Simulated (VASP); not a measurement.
# GaP: input slips in a phonon run and what they do

Aim: see how common mistakes in a phonon run show up, on GaP. The starting structure is a measured crystal structure from the Crystallography Open Database.

Main program and level: VASP 6.6.1; Kohn-Sham DFT with plane waves and PAW; LDA.

### Step 1. The structure

The structure is cubic, space group F-43m (No. 216). The conventional cell has a = 5.451 Å, b = 5.451 Å, c = 5.451 Å, α = 90.00°, β = 90.00°, γ = 90.00°. Nearest to Ga lie 4 P at 2.36 Å. P has 4 Ga at 2.36 Å nearest. Farther neighbours are not listed.

Coordinates:

```xyz
2
Lattice="0.0000 2.7252 2.7252 2.7252 0.0000 2.7252 2.7252 2.7252 0.0000" Properties=species:S:1:pos:R:3 pbc="T T T"
Ga    0.0000    0.0000    0.0000
P     4.0879    4.0879    4.0879
```

### Step 2. Reference modes

The cell comes from a relaxation at this level, not shown (39.20 Å³).

File INCAR:

```
SYSTEM = GaP
PREC = Accurate
ENCUT = 450
EDIFF = 1E-08
NELM = 100
ISMEAR = 0
SIGMA = 0.03
LREAL = .FALSE.
ALGO = Normal
GGA = CA
NBANDS = 15
LORBIT = 11
LWAVE = .FALSE.
LCHARG = .FALSE.
KPAR = 4
IBRION = 8
LEPSILON = .TRUE.
ISIF = 2
```

File POSCAR:

```
GaP
1.0
    0.0000000000      2.6962180289      2.6962180289
    2.6962180289      0.0000000000      2.6962180289
    2.6962180289      2.6962180289      0.0000000000
Ga P
1 1
Direct
    0.0000000000      0.0000000000      0.0000000000
    0.7500000000      0.7500000000      0.7500000000
```

File KPOINTS:

```
Automatic mesh
0
Gamma
10 10 10
0 0 0
```

The projector-augmented-wave data sets are Ga_d and P (LDA family, release 64).

Started as:

```bash
$ mpirun -np 4 vasp_std
```

What it wrote:

```text
[banner, memory and clock lines left out]
running    4 mpi-ranks, on    1 nodes
 distrk:  each k-point on    1 cores,    4 groups
 distr:  one band on    1 cores,    1 groups

 POSCAR found type information on POSCAR GaP
 POSCAR found :  2 types and       2 ions
 LDA part: xc-table for (Slater(with rela. corr.)+CA(PZ))
 , standard interpolation
 POSCAR, INCAR and KPOINTS ok, starting setup
 FFT: planning ... GRIDC
 FFT: planning ... GRID_SOFT
 FFT: planning ... GRID
 WAVECAR not read
 entering main loop
       N       E                     dE             d eps       ncg     rms          rms(c)
DAV:   1     0.768714154945E+02    0.76871E+02   -0.85155E+03  1434   0.160E+03
DAV:   2    -0.464962906734E+01   -0.81521E+02   -0.77774E+02  1599   0.308E+02
DAV:   3    -0.106901285056E+02   -0.60405E+01   -0.60196E+01  1795   0.682E+01
DAV:   4    -0.107838640549E+02   -0.93736E-01   -0.93715E-01  1758   0.916E+00
DAV:   5    -0.107857474786E+02   -0.18834E-02   -0.18833E-02  1874   0.113E+00    0.449E+00
DAV:   6    -0.105077501396E+02    0.27800E+00   -0.38771E-01  2177   0.113E+01    0.290E+00
DAV:   7    -0.104573080554E+02    0.50442E-01   -0.93154E-02  1815   0.223E+00    0.107E+00
DAV:   8    -0.104526791578E+02    0.46289E-02   -0.12303E-02  1852   0.128E+00    0.211E-01
DAV:   9    -0.104526410281E+02    0.38130E-04   -0.10422E-03  2065   0.420E-01    0.628E-02
DAV:  10    -0.104526382664E+02    0.27617E-05   -0.52484E-05  2202   0.895E-02    0.247E-02
DAV:  11    -0.104526443693E+02   -0.61029E-05   -0.88676E-06  1789   0.440E-02    0.753E-03
DAV:  12    -0.104526441649E+02    0.20434E-06   -0.50886E-07  1873   0.783E-03    0.505E-03
DAV:  13    -0.104526441413E+02    0.23588E-07   -0.20284E-07  1831   0.456E-03    0.915E-04
DAV:  14    -0.104526441405E+02    0.87948E-09   -0.93783E-09  1256   0.119E-03
   1 F= -.10452644E+02 E0= -.10452644E+02  d E =-.704077E-24
 Linear response reoptimize wavefunctions to high precision
DAV:   1    -0.104526441406E+02   -0.10368E-09   -0.18735E-09  1442   0.418E-04
DAV:   2    -0.104526441406E+02   -0.22737E-10   -0.23834E-10   992   0.145E-04
 Linear response G [H, r] |phi>, progress :
  Direction:   1
       N       E                     dE             d eps       ncg     rms
RMM:   1    -0.407186344476E+02   -0.40719E+02    0.16417E+02  1633   0.239E+02
RMM:   2    -0.495005955921E+02   -0.87820E+01   -0.16947E+01  2934   0.351E+01
RMM:   3    -0.506557794293E+02   -0.11552E+01   -0.60917E-01  2916   0.863E+00
RMM:   4    -0.508643015911E+02   -0.20852E+00   -0.58436E-01  3053   0.234E+00
RMM:   5    -0.508112516036E+02    0.53050E-01    0.85175E-02  3046   0.603E-01
RMM:   6    -0.508202213248E+02   -0.89697E-02    0.50065E-03  3090   0.201E-01
RMM:   7    -0.508197459144E+02    0.47541E-03    0.10706E-02  3114   0.722E-02
RMM:   8    -0.508209047555E+02   -0.11588E-02   -0.71226E-04  3161   0.295E-02
RMM:   9    -0.508208677844E+02    0.36971E-04   -0.31063E-04  3157   0.132E-02
RMM:  10    -0.508208373901E+02    0.30394E-04   -0.10627E-06  3103   0.694E-03
RMM:  11    -0.508208373903E+02   -0.17010E-09    0.23854E-07  2759   0.435E-03
RMM:  12    -0.508208403047E+02   -0.29144E-05   -0.29052E-05  2369   0.313E-03
RMM:  13    -0.508208401337E+02    0.17097E-06   -0.26635E-05  1988   0.265E-03
RMM:  14    -0.508208390492E+02    0.10845E-05   -0.16025E-05  1772   0.240E-03
RMM:  15    -0.508208399632E+02   -0.91394E-06   -0.25182E-05  1649   0.228E-03
RMM:  16    -0.508208404830E+02   -0.51989E-06   -0.30282E-05  1607   0.221E-03
RMM:  17    -0.508208390478E+02    0.14353E-05   -0.15423E-05  1578   0.226E-03
 Linear response G [H, r] |phi>, progress :
  Direction:   2
       N       E                     dE             d eps       ncg     rms
RMM:   1    -0.398621368984E+02   -0.39862E+02    0.13753E+02  1650   0.239E+02
RMM:   2    -0.507437670190E+02   -0.10882E+02   -0.11359E+01  2924   0.342E+01
RMM:   3    -0.524346030886E+02   -0.16908E+01   -0.62338E-01  2871   0.850E+00
RMM:   4    -0.526478385342E+02   -0.21324E+00   -0.59101E-01  3040   0.233E+00
RMM:   5    -0.525958429795E+02    0.51996E-01    0.84522E-02  3018   0.582E-01
RMM:   6    -0.526047773417E+02   -0.89344E-02    0.52462E-03  3070   0.192E-01
RMM:   7    -0.526043165690E+02    0.46077E-03    0.10708E-02  3114   0.696E-02
RMM:   8    -0.526054730029E+02   -0.11564E-02   -0.68290E-04  3146   0.284E-02
RMM:   9    -0.526054377599E+02    0.35243E-04   -0.30245E-04  3127   0.123E-02
RMM:  10    -0.526054074006E+02    0.30359E-04    0.77793E-06  3098   0.651E-03
RMM:  11    -0.526054067764E+02    0.62415E-06    0.15240E-05  2762   0.375E-03
RMM:  12    -0.526054097738E+02   -0.29974E-05   -0.14319E-05  2418   0.269E-03
RMM:  13    -0.526054097770E+02   -0.31775E-08   -0.14316E-05  1978   0.204E-03
RMM:  14    -0.526054101173E+02   -0.34033E-06   -0.17680E-05  1750   0.188E-03
RMM:  15    -0.526054100649E+02    0.52390E-07   -0.17139E-05  1608   0.172E-03
RMM:  16    -0.526054097006E+02    0.36435E-06   -0.13537E-05  1562   0.177E-03
RMM:  17    -0.526054101114E+02   -0.41085E-06   -0.17595E-05  1526   0.166E-03
RMM:  18    -0.526054099755E+02    0.13593E-06   -0.17631E-05  1459   0.171E-03
 Linear response G [H, r] |phi>, progress :
  Direction:   3
       N       E                     dE             d eps       ncg     rms
[...]
RMM:  13    -0.112960237375E+01    0.50719E-06    0.44378E-08  4696   0.115E-04    0.650E-06
 change of polarisation eV/A/(eV/A) component  1 :     2.142     0.671     0.359
 dielectric tensor                  component  1 :    10.886     3.096     1.657
 Linear response to external field, progress :
  Direction:   2
       N       E                     dE             d eps       ncg     rms          rms(c)
RMM:   1    -0.122900168056E+00   -0.12290E+00    0.51647E+00  5606   0.840E+00
RMM:   2    -0.114491586662E+01   -0.10220E+01   -0.66793E-02 10170   0.175E+00    0.146E+00
RMM:   3    -0.109956741104E+01    0.45348E-01   -0.30544E-02 10316   0.101E+00    0.839E-01
RMM:   4    -0.111950707764E+01   -0.19940E-01   -0.26108E-02 10451   0.926E-01    0.158E-01
RMM:   5    -0.112616057877E+01   -0.66535E-02   -0.16711E-03 10679   0.267E-01    0.366E-02
RMM:   6    -0.112945358976E+01   -0.32930E-02   -0.16969E-04 10684   0.864E-02    0.268E-02
RMM:   7    -0.112948346814E+01   -0.29878E-04   -0.29693E-05 10647   0.307E-02    0.215E-03
RMM:   8    -0.112963397919E+01   -0.15051E-03   -0.82942E-06 10994   0.993E-03    0.802E-04
RMM:   9    -0.112960895898E+01    0.25020E-04   -0.40546E-07 10903   0.382E-03    0.296E-04
RMM:  10    -0.112960750737E+01    0.14516E-05   -0.54549E-07 10803   0.146E-03    0.100E-04
RMM:  11    -0.112960446895E+01    0.30384E-05    0.22052E-07 10423   0.636E-04    0.740E-05
RMM:  12    -0.112960329111E+01    0.11778E-05    0.32695E-08  8298   0.257E-04    0.235E-05
RMM:  13    -0.112960299809E+01    0.29302E-06    0.20395E-07  4760   0.116E-04    0.599E-06
 change of polarisation eV/A/(eV/A) component  2 :     0.617     2.142     0.351
 dielectric tensor                  component  2 :     2.846    10.886     1.622
 Linear response to external field, progress :
  Direction:   3
       N       E                     dE             d eps       ncg     rms          rms(c)
RMM:   1    -0.124275910544E+00   -0.12428E+00    0.51509E+00  5602   0.840E+00
RMM:   2    -0.114492899867E+01   -0.10207E+01   -0.66980E-02 10170   0.175E+00    0.146E+00
RMM:   3    -0.109956409394E+01    0.45365E-01   -0.30640E-02 10316   0.101E+00    0.839E-01
RMM:   4    -0.111950601364E+01   -0.19942E-01   -0.26141E-02 10458   0.927E-01    0.158E-01
RMM:   5    -0.112615312930E+01   -0.66471E-02   -0.16643E-03 10682   0.267E-01    0.366E-02
RMM:   6    -0.112945557711E+01   -0.33024E-02   -0.16676E-04 10682   0.863E-02    0.268E-02
RMM:   7    -0.112948455250E+01   -0.28975E-04   -0.27756E-05 10649   0.306E-02    0.214E-03
RMM:   8    -0.112963460804E+01   -0.15006E-03   -0.78430E-06 11013   0.988E-03    0.803E-04
RMM:   9    -0.112960995228E+01    0.24656E-04   -0.86484E-07 10885   0.378E-03    0.297E-04
RMM:  10    -0.112960864684E+01    0.13054E-05   -0.56065E-07 10815   0.145E-03    0.993E-05
RMM:  11    -0.112960571932E+01    0.29275E-05    0.28133E-08 10413   0.632E-04    0.746E-05
RMM:  12    -0.112960441088E+01    0.13084E-05   -0.11552E-07  8382   0.256E-04    0.231E-05
RMM:  13    -0.112960398953E+01    0.42135E-06    0.46137E-08  4728   0.115E-04    0.597E-06
 change of polarisation eV/A/(eV/A) component  3 :     0.507     0.523     2.142
 dielectric tensor                  component  3 :     2.339     2.413    10.886
 Linear response DOF=           2
 Linear response progress:
  Degree of freedom:   1/  2
       N       E                     dE             d eps       ncg     rms          rms(c)
RMM:   1    -0.167197587388E+00   -0.16720E+00    0.11556E-01  6453   0.864E+00
RMM:   2    -0.165194133351E+00    0.20035E-02   -0.27152E-02  9841   0.141E+00    0.565E-02
RMM:   3    -0.165477514616E+00   -0.28338E-03   -0.36707E-03 10351   0.403E-01    0.428E-02
RMM:   4    -0.165332748890E+00    0.14477E-03   -0.83286E-04 10799   0.136E-01    0.126E-02
RMM:   5    -0.165311810232E+00    0.20939E-04   -0.11464E-04 10950   0.363E-02    0.396E-03
RMM:   6    -0.165311181145E+00    0.62909E-06   -0.55247E-05 10628   0.129E-02    0.930E-04
RMM:   7    -0.165309255983E+00    0.19252E-05   -0.22342E-05 10740   0.524E-03    0.127E-04
RMM:   8    -0.165306992032E+00    0.22640E-05   -0.11536E-05 10774   0.223E-03    0.481E-05
RMM:   9    -0.165306127365E+00    0.86467E-06   -0.59030E-06 10801   0.939E-04    0.273E-05
RMM:  10    -0.165305664397E+00    0.46297E-06   -0.18577E-06 10947   0.432E-04    0.836E-06
RMM:  11    -0.165305559128E+00    0.10527E-06   -0.10571E-06 10862   0.205E-04    0.470E-06
RMM:  12    -0.165305484842E+00    0.74286E-07   -0.10069E-06 10967   0.105E-04    0.200E-06
RMM:  13    -0.165305408581E+00    0.76261E-07   -0.53571E-07 10803   0.570E-05    0.518E-07
RMM:  14    -0.165305402433E+00    0.61484E-08   -0.34424E-07  9782   0.351E-05    0.400E-07
RMM:  15    -0.165305412229E+00   -0.97962E-08   -0.18987E-07  9401   0.248E-05    0.106E-07
RMM:  16    -0.165305415401E+00   -0.31724E-08   -0.11174E-07  6727   0.200E-05    0.175E-07
RMM:  17    -0.165305417327E+00   -0.19254E-08   -0.39700E-08  6210   0.178E-05    0.792E-08
 first order change of Fermi-energy   0.57540E-04
 force on displaced ion       1 direction 1 : -10.492   0.000   0.000
 Born effective charge ion    1 direction 1 :   2.058   0.000   0.000
 Linear response progress:
  Degree of freedom:   2/  2
       N       E                     dE             d eps       ncg     rms          rms(c)
RMM:   1    -0.507858037051E-01   -0.50786E-01    0.54704E-03 11755   0.182E+00
RMM:   2    -0.473451728930E-01    0.34406E-02   -0.59192E-03  9300   0.529E-01    0.123E-01
RMM:   3    -0.473839975002E-01   -0.38825E-04   -0.56471E-04 10306   0.173E-01    0.594E-02
RMM:   4    -0.476464185592E-01   -0.26242E-03   -0.12415E-04 10063   0.649E-02    0.115E-02
RMM:   5    -0.476579188829E-01   -0.11500E-04   -0.22342E-05 10792   0.220E-02    0.703E-03
RMM:   6    -0.476397678272E-01    0.18151E-04   -0.24734E-06 10097   0.776E-03    0.395E-03
RMM:   7    -0.476398768809E-01   -0.10905E-06    0.48331E-07 10673   0.294E-03    0.740E-04
RMM:   8    -0.476378445567E-01    0.20323E-05    0.22786E-07 10353   0.967E-04    0.137E-04
RMM:   9    -0.476375632505E-01    0.28131E-06    0.10734E-07 10698   0.293E-04    0.168E-05
RMM:  10    -0.476375577238E-01    0.55267E-08    0.74129E-08 10386   0.104E-04    0.427E-06
 first order change of Fermi-energy   0.70789E-04
 force on displaced ion       2 direction 1 : -10.482   0.000   0.000
 Born effective charge ion    2 direction 1 :  -2.099   0.000   0.000
 Born effective charges drift removed
 Linear response finished
```

Run time: 2.9 min. Hardware: 4 MPI ranks of Intel Xeon Platinum 8259CL at 2.50GHz (Skylake/Cascade Lake), shared host; peak memory 1.3 GiB.

Lines that name or quote the potential files are left out of all logs, and their timing lines are given in words.

From OUTCAR (step 2):

```text
ion  position               nearest neighbor table
   1  0.000  0.000  0.000-   2 2.33   2 2.33   2 2.33   2 2.33
   2  0.750  0.750  0.750-   1 2.33   1 2.33   1 2.33   1 2.33

  LATTYP: Found a face centered cubic cell.
 ALAT       =     5.3924360578

 Subroutine GETGRP returns: Found 24 space group operations
 (whereof 24 operations were pure point group operations)

The static configuration has the point symmetry T_d .

 Found     47 irreducible k-points:

   k-points           NKPTS =     47   k-points in BZ     NKDIM =     47   number of bands    NBANDS=     15

   dimension x,y,z NGX =    28 NGY =   28 NGZ =   28
   dimension x,y,z NGXF=    56 NGYF=   56 NGZF=   56

   ENCUT  =  450.0 eV  33.07 Ry    5.75 a.u.   6.60  6.60  6.60*2*pi/ulx,y,z

   NELECT =      18.0000    total number of electrons

 k-points in reciprocal lattice and weights: Automatic mesh
   0.00000000  0.00000000  0.00000000       0.001
   0.10000000  0.00000000  0.00000000       0.008
   0.20000000  0.00000000  0.00000000       0.008
   0.30000000  0.00000000  0.00000000       0.008
   0.40000000  0.00000000  0.00000000       0.008
   0.50000000  0.00000000  0.00000000       0.004
   0.10000000  0.10000000  0.00000000       0.006
   0.20000000  0.10000000  0.00000000       0.024
   0.30000000  0.10000000  0.00000000       0.024
[...]
-0.30000000  0.40000000  0.20000000       0.024
  -0.30000000  0.50000000  0.20000000       0.012

 average (electrostatic) potential at core
       1 -66.2676       2 -84.3164

  Total       -0.0052179     -0.0052179     -0.0052179      0.0000000      0.0000000     -0.0000000
  in kB       -0.2132605     -0.2132605     -0.2132605      0.0000000      0.0000000     -0.0000000
  external PRESSURE =      -0.2132605 kB  Pullay stress =       0.0000000 kB

  energy-cutoff  :      450.00
  volume of cell :       39.20
      direct lattice vectors                 reciprocal lattice vectors
     0.000000000  2.696218029  2.696218029    -0.185444943  0.185444943  0.185444943
     2.696218029  0.000000000  2.696218029     0.185444943 -0.185444943  0.185444943
     2.696218029  2.696218029  0.000000000     0.185444943  0.185444943 -0.185444943

 POSITION                                       TOTAL-FORCE (eV/Angst)
 -----------------------------------------------------------------------------------
      0.00000      0.00000      0.00000         0.000000      0.000000      0.000000
      4.04433      4.04433      4.04433        -0.000000     -0.000000     -0.000000
 -----------------------------------------------------------------------------------
    total drift:                               -0.000000     -0.000000     -0.000000

 MACROSCOPIC STATIC DIELECTRIC TENSOR (including local field effects in DFT)
 ------------------------------------------------------
          10.886034     0.000000     0.000000
           0.000000    10.886034    -0.000000
           0.000000    -0.000000    10.886034
 ------------------------------------------------------

 PIEZOELECTRIC TENSOR (including local field effects)  for field in x, y, z        (C/m^2)
          XX          YY          ZZ          XY          YZ          ZX
  --------------------------------------------------------------------------------
  x     0.00000    -0.00000     0.00000     0.00000     0.77648     0.00000
  y    -0.00000    -0.00000     0.00000    -0.00000     0.00000     0.77648
  z     0.00000     0.00000     0.00000     0.77648    -0.00000     0.00000

 BORN EFFECTIVE CHARGES (including local field effects) (in |e|, cummulative output)
 ---------------------------------------------------------------------------------
 ion    1
    1     2.08114     0.00000     0.00000
    2     0.00000     2.08114    -0.00000
    3     0.00000     0.00000     2.08114
 ion    2
    1    -2.08114     0.00000    -0.00000
    2    -0.00000    -2.08114     0.00000
    3     0.00000    -0.00000    -2.08114

 Eigenvectors and eigenvalues of the dynamical matrix
 ----------------------------------------------------

   1 f  =   10.931023 THz    68.681643 2PiTHz  364.619679 cm-1    45.207058 meV
             X         Y         Z           dx          dy          dz
      0.000000  0.000000  0.000000     0.000000    0.554803    0.000000
      4.044327  4.044327  4.044327     0.000000   -0.831982    0.000000

   2 f  =   10.931023 THz    68.681643 2PiTHz  364.619679 cm-1    45.207058 meV
             X         Y         Z           dx          dy          dz
      0.000000  0.000000  0.000000    -0.554803    0.000000    0.000000
      4.044327  4.044327  4.044327     0.831982    0.000000    0.000000

   3 f  =   10.931023 THz    68.681643 2PiTHz  364.619679 cm-1    45.207058 meV
             X         Y         Z           dx          dy          dz
      0.000000  0.000000  0.000000     0.000000    0.000000   -0.554803
      4.044327  4.044327  4.044327     0.000000    0.000000    0.831982

   4 f/i=    0.002487 THz     0.015627 2PiTHz    0.082960 cm-1     0.010286 meV
             X         Y         Z           dx          dy          dz
      0.000000  0.000000  0.000000     0.831982    0.000000    0.000000
      4.044327  4.044327  4.044327     0.554803    0.000000    0.000000

   5 f/i=    0.002487 THz     0.015627 2PiTHz    0.082960 cm-1     0.010286 meV
             X         Y         Z           dx          dy          dz
      0.000000  0.000000  0.000000     0.000000   -0.831982    0.000000
      4.044327  4.044327  4.044327     0.000000   -0.554803    0.000000

   6 f/i=    0.002487 THz     0.015627 2PiTHz    0.082960 cm-1     0.010286 meV
             X         Y         Z           dx          dy          dz
      0.000000  0.000000  0.000000     0.000000    0.000000    0.831982
      4.044327  4.044327  4.044327     0.000000    0.000000    0.554803

 MACROSCOPIC STATIC DIELECTRIC TENSOR IONIC CONTRIBUTION
 ------------------------------------------------------
           1.906393     0.000000     0.000000
           0.000000     1.906393    -0.000000
           0.000000    -0.000000     1.906393
 ------------------------------------------------------

 ELASTIC MODULI CONTR FROM IONIC RELAXATION (kBar)
 Direction    XX          YY          ZZ          XY          YZ          ZX
 --------------------------------------------------------------------------------
 XX          -0.0000      0.0000      0.0000     -0.0000      0.0000      0.0000
 YY           0.0000     -0.0000      0.0000     -0.0000     -0.0000     -0.0000
 ZZ           0.0000      0.0000     -0.0000      0.0000     -0.0000      0.0000
 XY          -0.0000     -0.0000      0.0000   -231.5630      0.0000      0.0000
 YZ           0.0000     -0.0000     -0.0000      0.0000   -231.5630      0.0000
 ZX           0.0000     -0.0000      0.0000      0.0000      0.0000   -231.5630
 --------------------------------------------------------------------------------

 PIEZOELECTRIC TENSOR IONIC CONTR  for field in x, y, z        (C/m^2)
          XX          YY          ZZ          XY          YZ          ZX
  --------------------------------------------------------------------------------
  x     0.00000    -0.00000    -0.00000    -0.00000    -0.62519     0.00000
  y     0.00000    -0.00000     0.00000     0.00000    -0.00000    -0.62519
  z    -0.00000    -0.00000     0.00000    -0.62519     0.00000     0.00000
```

Energies printed during the response cycles are not total energies of the cell.

Reference: the zone-centre mode is T2 364.6 cm⁻¹.

### A fault in the set-up: too coarse a k mesh for the dielectric tensor

The dielectric tensor of the phonon run in step 2 comes from a 10×10×10 mesh. It converges far more slowly with the k mesh than the energy does, because the transitions with the least energy weigh most and often lie in a small part of the zone. VASP doesn't warn of that, so only denser meshes can show it.

The rerun has a denser mesh (without the modes, to save time). Changes to INCAR:

```diff
-KPAR = 4
+KPAR = 16
-IBRION = 8
```

KPOINTS:

```
Automatic mesh
0
Gamma
20 20 20
0 0 0
```

KPAR shares the k points among the ranks. The runs side by side:

| run | k mesh | ε∞ xx | Born charge xx of the first Ga (e) | Born charge xx of the first P (e) | wall time |
| --- | --- | --- | --- | --- | --- |
| first run | 10×10×10 | 10.886 | 2.081 | -2.081 | 2.9 min |
| the same again | 10×10×10 | 10.886 | 2.081 | -2.081 | 85 s |
| test | 15×15×15 | 10.600 | 2.065 | -2.065 | 2.1 min |
| rerun | 20×20×20 | 10.577 | 2.063 | -2.063 | 4.3 min |

The last two rows agree within 0.024 in ε∞ and 0.002 e, so these results are converged in this setting to about that. The first run was on 4 MPI ranks of Intel Xeon Platinum 8259CL at 2.50GHz (Skylake/Cascade Lake), shared host. The new runs used another build of VASP 6.6.1, on 16 MPI ranks of AMD EPYC (Zen 3) in a virtual machine, shared host.

ε∞ xx goes from 10.886 to 10.577 (-2.8 %). These values supersede the first ones. Other numbers and conclusions above still rest on the first settings, and may be off too.

(Continued in part 2 of 2.)

[Lines on the potential files, build, host, timing and source positions are cut from VASP's logs without a mark.]

[Logs are printed without paths, hosts, clocks, repeated set-up lines and the standing remarks that a program may print on its own settings, such as how far it seeks lower states.]

[Hosts, paths, dates, database ids (printed as entryN), source tags and the programs' standing remarks are cut or masked in the printed files.]
